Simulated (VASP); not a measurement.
# CdS (Greenockite): GW quasiparticle gap, part 2 of 3

Wanted: how far GW moves the Kohn-Sham levels of CdS (Greenockite). The cell is of the wurtzite type, one of the forms listed for this formula. The start is a cell from a database of measured crystal structures.

VASP 6.6.1, plane waves and PAW; the level of theory is named at each step.

So far, gap on the k-mesh (eV): step 3 (empty bands, k-mesh 3×3×2) 1.19.

### Step 4. G0W0, k-mesh 3×3×2

This step: G0W0 on PBE; plane waves and PAW (Cd_GW, S_GW) (VASP 6.6.1).

G0W0 keeps orbitals and screening fixed and shifts each of the lowest NBANDSGW levels once.

Input file INCAR:

```
SYSTEM = CdS
PREC = Accurate
ENCUT = 300
ISMEAR = 0
SIGMA = 0.01
LREAL = .FALSE.
GGA = PE
NBANDS = 232
ALGO = EVGW0
NELMGW = 1
ENCUTGW = 100
NOMEGA = 48
PRECFOCK = Fast
NBANDSGW = 32
LWAVE = .FALSE.
LCHARG = .FALSE.
```

Input file POSCAR:

```
CdS
1.0
    4.1370000000      0.0000000000      0.0000000000
   -2.0685000000      3.5827470955      0.0000000000
    0.0000000000      0.0000000000      6.7144000000
Cd S
2 2
Direct
    0.6666666667      0.3333333333      0.0000000000
    0.3333333333      0.6666666667      0.5000000000
    0.6666666667      0.3333333333      0.3750000000
    0.3333333333      0.6666666667      0.8750000000
```

Input file KPOINTS:

```
Automatic mesh
0
Gamma
3 3 2
0 0 0
```

The projector-augmented-wave data sets are Cd_GW and S_GW (PBE family, release 64).

Launch:

```console
$ mpirun -np 8 vasp_std
```

The program printed:

```text
[banner, memory and clock lines left out]
running    8 mpi-ranks, on    1 nodes
 distrk:  each k-point on    8 cores,    1 groups
 distr:  one band on    1 cores,    8 groups

 POSCAR found type information on POSCAR CdS
 POSCAR found :  2 types and       4 ions
 [... a notice as in an earlier step ...]

|                                                                             |
|           W    W    AA    RRRRR   N    N  II  N    N   GGGG   !!!           |
|           W    W   A  A   R    R  NN   N  II  NN   N  G    G  !!!           |
|           W    W  A    A  R    R  N N  N  II  N N  N  G       !!!           |
|           W WW W  AAAAAA  RRRRR   N  N N  II  N  N N  G  GGG   !            |
|           WW  WW  A    A  R   R   N   NN  II  N   NN  G    G                |
|           W    W  A    A  R    R  N    N  II  N    N   GGGG   !!!           |
|                                                                             |
|     The default for ENCUTGWSOFT is different in this version of VASP.       |
|     please manually set ENCUTGWSOFT =100 in the INCAR file.                 |
|                                                                             |

 LDA part: xc-table for (Slater+PW92), standard interpolation
 found WAVECAR, reading the header
 POSCAR, INCAR and KPOINTS ok, starting setup
 FFT: planning ... GRIDC
 FFT: planning ... GRID_SOFT
 FFT: planning ... GRID
 reading WAVECAR
 the WAVECAR file was read successfully
 initial charge from wavefunction
 available memory per node:     34.75 GB, setting MAXMEM to     35582

 The Fermi energy was updated, please check that it is located mid-gap
 values below the HOMO (VB) or above the LUMO (CB) will cause erroneous energies
 E-fermi :   3.2605

 calculate exact exchange contribution
 the WAVEDER file was read successfully
energies w=
    0.000    0.000    0.520    0.000    1.038    0.000    1.552    0.000
    2.060    0.000    2.561    0.000    3.054    0.000    3.537    0.000
    4.012    0.000    4.478    0.000    4.935    0.000    5.385    0.000
    5.829    0.000    6.267    0.000    6.702    0.000    7.134    0.000
    7.566    0.000    7.998    0.000    8.433    0.000    8.874    0.000
    9.321    0.000    9.779    0.000   10.248    0.000   10.733    0.000
   11.237    0.000   11.764    0.000   12.318    0.000   12.904    0.000
   13.529    0.000   14.201    0.000   14.929    0.000   15.723    0.000
   16.597    0.000   17.570    0.000   18.664    0.000   19.908    0.000
   21.340    0.000   23.013    0.000   24.999    0.000   27.400    0.000
   30.367    0.000   34.132    0.000   39.068    0.000   45.819    0.000
   55.595    0.000   70.979    0.000   98.637    0.000  162.647    0.000
 responsefunction array rank=     240
 LDA part: xc-table for (Slater+PW92), standard interpolation

 min. memory requirement per mpi rank    122.6 MB, per node    980.7 MB

 allocating   6 responsefunctions rank=   240
 shmem allocating  48 responsefunctions rank=   240
 response function shared by NCSHMEM nodes    1
 Doing            6  frequencies on each core in blocks of           48
NQ=   1    0.0000    0.0000    0.0000,
|.........|.........|.........|.........|.........|.........|.........|.........
 performed        227000 updates of chi_q(r,r)
 total number of BLAS operations         98.92 Gflops
NQ=   2    0.3333    0.0000    0.0000,
|.........|.........|.........|.........|.........|.........|.........|.........
 performed        632000 updates of chi_q(r,r)
 total number of BLAS operations        264.79 Gflops
NQ=   3    0.3333    0.3333    0.0000,
|.........|.........|.........|.........|.........|.........|.........|.........
 performed        919000 updates of chi_q(r,r)
 total number of BLAS operations        371.97 Gflops
NQ=   4    0.0000    0.0000    0.5000,
|.........|.........|.........|.........|.........|.........|.........|.........
 performed       1146000 updates of chi_q(r,r)
 total number of BLAS operations        455.41 Gflops
NQ=   5    0.3333    0.0000    0.5000,
|.........|.........|.........|.........|.........|.........|.........|.........
 performed       1551000 updates of chi_q(r,r)
 total number of BLAS operations        612.59 Gflops
NQ=   6    0.3333    0.3333    0.5000,
|.........|.........|.........|.........|.........|.........|.........|.........
 performed       1838000 updates of chi_q(r,r)
 total number of BLAS operations        732.01 Gflops
 resolving degeneracies of screened two electron integrals

 calculate QP shifts <psi_nk| G(iteration)W_0 |psi_nk>: iteration 1
 entering main loop
```

Elapsed: 18 s, on 8 MPI ranks of Intel Xeon 6975P-C (Granite Rapids), shared host; peak memory 1.5 GiB; 1.9 min of CPU time.

Parts of OUTCAR (step 4):

```text
 Found      6 irreducible k-points:

   k-points           NKPTS =      6   k-points in BZ     NKDIM =     18   number of bands    NBANDS=    232

   NELECT =      36.0000    total number of electrons

 E-fermi :   3.2605

 QP shifts <psi_nk| G(iteration)W_0 |psi_nk>: iteration 1
 for sc-GW calculations column KS-energies equals QP-energies in previous step
 and V_xc(KS)=  KS-energies - (<T + V_ion + V_H > + <T+V_H+V_ion>^1  + <V_x>^1)
 k-point   1 :       0.0000    0.0000    0.0000
  band No.  KS-energies  QP-energies   sigma(KS)   V_xc(KS)     V^pw_x(r,r')   Z            occupation Imag(sigma)
    ...
     15       1.8925       1.2701     -14.0567     -13.1961     -16.5196       0.7232       2.0000       0.1378
     16       2.6161       2.0910     -14.4479     -13.7291     -16.6208       0.7306       2.0000       0.1308
     17       2.6661       2.1080     -14.5780     -13.8123     -16.8888       0.7290       2.0000       0.1367
     18       2.6661       2.1080     -14.5780     -13.8123     -16.8888       0.7290       2.0000       0.1367
     19       3.8549       4.0255      -9.6575      -9.8825      -5.7754       0.7582       0.0000      -0.0639
     20       5.4325       5.7130      -9.6322     -10.0025      -5.4947       0.7574       0.0000      -0.0685
     21       9.0999       9.4472      -9.2188      -9.6833      -4.8196       0.7476       0.0000      -0.1012
     22       9.0999       9.4472      -9.2188      -9.6833      -4.8196       0.7476       0.0000      -0.1012
    ...

 k-point   2 :       0.3333    0.0000    0.0000
  band No.  KS-energies  QP-energies   sigma(KS)   V_xc(KS)     V^pw_x(r,r')   Z            occupation Imag(sigma)
    ...
     15       0.1256      -0.5917     -13.1319     -12.1237     -15.7571       0.7115       2.0000       0.1654
     16       1.0275       0.3535     -13.3951     -12.4532     -15.9945       0.7156       2.0000       0.1402
     17       1.8268       1.2223     -13.7838     -12.9518     -16.0715       0.7267       2.0000       0.1327
     18       2.1068       1.5058     -14.1801     -13.3536     -16.5645       0.7271       2.0000       0.1358
     19       6.0845       6.3949     -10.2773     -10.6928      -6.2237       0.7472       0.0000      -0.0768
     20       6.6426       6.9162      -9.5181      -9.8817      -5.3605       0.7526       0.0000      -0.0757
     21       8.0113       8.2204      -9.2910      -9.5714      -5.1187       0.7457       0.0000      -0.0980
     22       8.8611       9.1504      -9.5233      -9.9156      -5.0866       0.7375       0.0000      -0.1126
    ...

 k-point   3 :       0.3333    0.3333    0.0000
  band No.  KS-energies  QP-energies   sigma(KS)   V_xc(KS)     V^pw_x(r,r')   Z            occupation Imag(sigma)
    ...
     15      -0.4376      -1.1925     -12.1240     -11.0467     -14.9182       0.7007       2.0000       0.1617
     16       0.7947       0.1039     -13.1549     -12.1935     -15.6980       0.7186       2.0000       0.1439
     17       0.7947       0.1039     -13.1549     -12.1935     -15.6980       0.7186       2.0000       0.1439
     18       1.0416       0.3440     -13.2968     -12.3278     -15.7849       0.7198       2.0000       0.1423
     19       7.2779       7.2815      -8.1708      -8.1756      -4.2912       0.7617       0.0000      -0.0857
     20       7.7482       8.2960     -11.2018     -11.9513      -6.7249       0.7309       0.0000      -0.0922
     21       7.7482       8.2960     -11.2018     -11.9513      -6.7249       0.7309       0.0000      -0.0922
     22       9.8233       9.9205      -9.1381      -9.2699      -4.8247       0.7367       0.0000      -0.1278
    ...

[... 8 parts as in an earlier step ...]

[... 3 further parts left out ...]
```

Numbers from this step:

- quasiparticle gap on the mesh: 1.917 eV
- smallest direct quasiparticle gap on the mesh: 1.917 eV
- gap of the starting orbitals on the mesh: 1.189 eV

GW takes the gap from 1.189 to 1.917 eV. Spin-orbit coupling is left out. The value holds for 232 bands, ENCUTGW = 100 eV and this mesh, and isn't shown to be converged in them.

### Step 5. Ground state, k-mesh 3×3×4

This step: PBE; plane waves and PAW (Cd_GW, S_GW) (VASP 6.6.1).

Many-body steps start from the orbitals of a self-consistent run, here PBE. EDIFF is tight for accurate orbitals, and a narrow smearing avoids fractional occupations.

Input file INCAR:

```
SYSTEM = CdS
PREC = Accurate
ENCUT = 300
EDIFF = 1E-08
NELM = 100
ISMEAR = 0
SIGMA = 0.01
LREAL = .FALSE.
ALGO = Normal
GGA = PE
NBANDS = 24
LORBIT = 11
LWAVE = .TRUE.
LCHARG = .FALSE.
KPAR = 4
```

POSCAR is that of step 4.

Input file KPOINTS:

```
Automatic mesh
0
Gamma
3 3 4
0 0 0
```

Launch:

```console
$ mpirun -np 8 vasp_std
```

The program printed:

```text
[banner, memory and clock lines left out]
running    8 mpi-ranks, on    1 nodes
[...]
[... a notice as in an earlier step ...]

 LDA part: xc-table for (Slater+PW92), standard interpolation
 POSCAR, INCAR and KPOINTS ok, starting setup
[...]
entering main loop
       N       E                     dE             d eps       ncg     rms          rms(c)
DAV:   1     0.189656999740E+03    0.18966E+03   -0.13021E+04   448   0.920E+02
DAV:   2    -0.124127914540E+01   -0.19090E+03   -0.18620E+03   632   0.332E+02
DAV:   3    -0.127580510112E+02   -0.11517E+02   -0.11448E+02   616   0.765E+01
DAV:   4    -0.133206507474E+02   -0.56260E+00   -0.56232E+00   752   0.176E+01
[...]
DAV:  14    -0.121753865436E+02   -0.15513E-06   -0.21167E-06   704   0.977E-03    0.120E-03
DAV:  15    -0.121753865358E+02    0.77553E-08   -0.32096E-07   648   0.392E-03    0.440E-04
DAV:  16    -0.121753865293E+02    0.64988E-08   -0.26125E-08   536   0.123E-03
   1 F= -.12175387E+02 E0= -.12175387E+02  d E =-.583550E-14
 writing wavefunctions
```

Wall time 2.4 s (8 MPI ranks); peak memory 1.2 GiB.

OUTCAR, selected parts (step 5):

```text
  Total        1.7716299      1.7716299      1.6312662      0.0000000     -0.0000000      0.0000000
  in kB       28.5216543     28.5216543     26.2619236      0.0000000     -0.0000000      0.0000000
  external PRESSURE =      27.7684107 kB  Pullay stress =       0.0000000 kB

 POSITION                                       TOTAL-FORCE (eV/Angst)
 -----------------------------------------------------------------------------------
      2.06850      1.19425      0.00000        -0.000000      0.000000     -0.023833
     -0.00000      2.38850      3.35720         0.000000     -0.000000     -0.023833
      2.06850      1.19425      2.51790         0.000000      0.000000      0.023833
     -0.00000      2.38850      5.87510        -0.000000      0.000000      0.023833
 -----------------------------------------------------------------------------------
    total drift:                               -0.000000     -0.000000      0.000125

  FREE ENERGIE OF THE ION-ELECTRON SYSTEM (eV)
  ---------------------------------------------------
  free  energy   TOTEN  =       -12.1753865293 eV

  energy  without entropy=      -12.1753865293  energy(sigma->0) =      -12.17538653

[... 1 part as in an earlier step ...]

[... 2 further parts left out ...]
[key lines of the parts left out:]
E-fermi :   2.7145
```

This step gave:

* free energy (TOTEN): -12.18 eV
* Fermi energy: 2.715 eV
* pressure: 2.777 GPa

The cell has a gap of 1.19 eV on this mesh and a pressure of +2.8 GPa, which holds the misfit of the given cell and coordinates with this functional, and any error of cutoff, mesh and data sets. Spin-orbit coupling is left out, which can shift or reorder these edges.

### Step 6. Empty bands, k-mesh 3×3×4

The empty bands are made again, for the run that follows.

Input file INCAR:

```
SYSTEM = CdS
PREC = Accurate
ENCUT = 300
ISMEAR = 0
SIGMA = 0.01
LREAL = .FALSE.
GGA = PE
NBANDS = 232
ALGO = Exact
NELM = 1
LWAVE = .TRUE.
LCHARG = .FALSE.
LOPTICS = .TRUE.
NEDOS = 1000
CSHIFT = 0.1
```

POSCAR is that of step 5.

KPOINTS is that of step 5.

Launch:

```console
$ mpirun -np 8 vasp_std
```

The program printed:

```text
[... set-up lines as in an earlier step ...]
 entering main loop
       N       E                     dE             d eps       ncg     rms          rms(c)
DIA:   1    -0.121753864943E+02   -0.12175E+02    0.00000E+00     0   0.000E+00
   1 F= -.12175386E+02 E0= -.12175386E+02  d E =-.700353E-70
 writing wavefunctions
 optical routines
 imaginary and real dielectric function
 recalculating local potential from charge density
 direction            1
 direction            2
 direction            3
```

Run time: 5.4 s. Hardware: 8 MPI ranks; peak memory 1.3 GiB.

From OUTCAR (step 6):

```text
  Total        1.7736789      1.7736789      1.6333813      0.0000000     -0.0000000     -0.0000000
  in kB       28.5546410     28.5546410     26.2959754      0.0000000     -0.0000000     -0.0000000
  external PRESSURE =      27.8017524 kB  Pullay stress =       0.0000000 kB

 POSITION                                       TOTAL-FORCE (eV/Angst)
 -----------------------------------------------------------------------------------
      2.06850      1.19425      0.00000         0.000000      0.000000     -0.023834
     -0.00000      2.38850      3.35720        -0.000000      0.000000     -0.023834
      2.06850      1.19425      2.51790         0.000000     -0.000000      0.023834
     -0.00000      2.38850      5.87510        -0.000000      0.000000      0.023834
 -----------------------------------------------------------------------------------
    total drift:                               -0.000000     -0.000000      0.000137

  FREE ENERGIE OF THE ION-ELECTRON SYSTEM (eV)
  ---------------------------------------------------
  free  energy   TOTEN  =       -12.1753864943 eV

  energy  without entropy=      -12.1753864943  energy(sigma->0) =      -12.17538649

[... 1 part as in an earlier step ...]

[... 2 further parts left out ...]
[key lines of the parts left out:]
E-fermi :   2.7887
```

### Correction: the frequency grid was too coarse

One setting of the run of step 4 needs a second look, although the log doesn't warn of it: the frequency grid. The input set NOMEGA = 48 and nothing else about the grid, which reaches 163 eV with a spacing of 0.47 eV near 10 eV. A coarse grid also brings a wide broadening, because the default CSHIFT goes as OMEGAMAX/NOMEGA, and that shifts the quasiparticle levels.

The rerun takes more frequencies, sets the end of the grid's dense part (OMEGAMAX), and fixes CSHIFT so that grid and broadening can be tested one at a time. After a fresh ground state and empty bands, the GW step runs with these changes:

```diff
-NOMEGA = 48
+NOMEGA = 384
+MAXMEM = 1400
+OMEGAMAX = 30
+CSHIFT = 0.2
```

MAXMEM only caps each rank's memory. Started by `mpirun -np 8 vasp_std`, it gives these band edges in OUTCAR:

```text
 k-point   1 :       0.0000    0.0000    0.0000
  band No.  KS-energies  QP-energies   sigma(KS)   V_xc(KS)     V^pw_x(r,r')   Z            occupation Imag(sigma)
    ...
     18       2.6661       2.1439     -14.5382     -13.8123     -16.8888       0.7194       2.0000       0.0445
     19       3.8549       4.0294      -9.6491      -9.8825      -5.7754       0.7476       0.0000      -0.0619
```

The series that tests it:

| run | NOMEGA | OMEGAMAX (eV) | CSHIFT (eV) | spacing near 10 eV (eV) | gap (eV) | wall time |
| --- | --- | --- | --- | --- | --- | --- |
| first run | 48 | default | default | 0.47 | 1.917 | 18 s |
| the same again | 48 | default | default | 0.47 | 1.917 | 36 s |
| test | 192 | 30 | 0.4 | 0.29 | 1.935 | 46 s |
| test | 192 | 30 | 0.2 | 0.29 | 1.887 | 58 s |
| rerun | 384 | 30 | 0.2 | 0.15 | 1.885 | 73 s |
| test | 384 | 30 | 0.1 | 0.15 | 1.882 | 70 s |

Doubling the grid from 192 to 384 points moves the gap by 1 meV. Halving the broadening from 0.4 to 0.2 eV moves it by 48 meV, and halving it again by 4 meV. That leaves about 0.02 eV of doubt from the frequency integration. Differences are taken before rounding. The first run was on 8 MPI ranks of Intel Xeon 6975P-C (Granite Rapids), shared host. The new runs used another build of VASP 6.6.1, on 8 MPI ranks of AMD EPYC (Zen 4) in a virtual machine, shared host.

The quasiparticle gap on this mesh is 1.89 eV, not 1.92 eV: the first grid put it 0.03 eV (2 %) too high. The GW correction to the starting gap is +0.70 eV in place of +0.73 eV. Anything else that rests on VASP's first quasiparticle levels still carries the first grid's error. The reruns keep the bands, response cutoff and k mesh of the first, so they say nothing about convergence in those.

(Continued in part 3 of 3.)

[Lines on the potential files, build, host, timing and source positions are cut from VASP's logs without a mark.]

[Logs are printed without paths, hosts, clocks, repeated set-up lines and the standing remarks that a program may print on its own settings, such as how far it seeks lower states.]

[Hosts, paths, dates, database ids (printed as entryN), source tags and the programs' standing remarks are cut or masked in the printed files.]

[Pressures printed for these runs are not shown converged in the cutoff: they can be off by several GPa and have the wrong sign.]

[In band tables of VASP the shares of atoms and orbitals are scaled to a sum of 1 inside the atoms' spheres.]
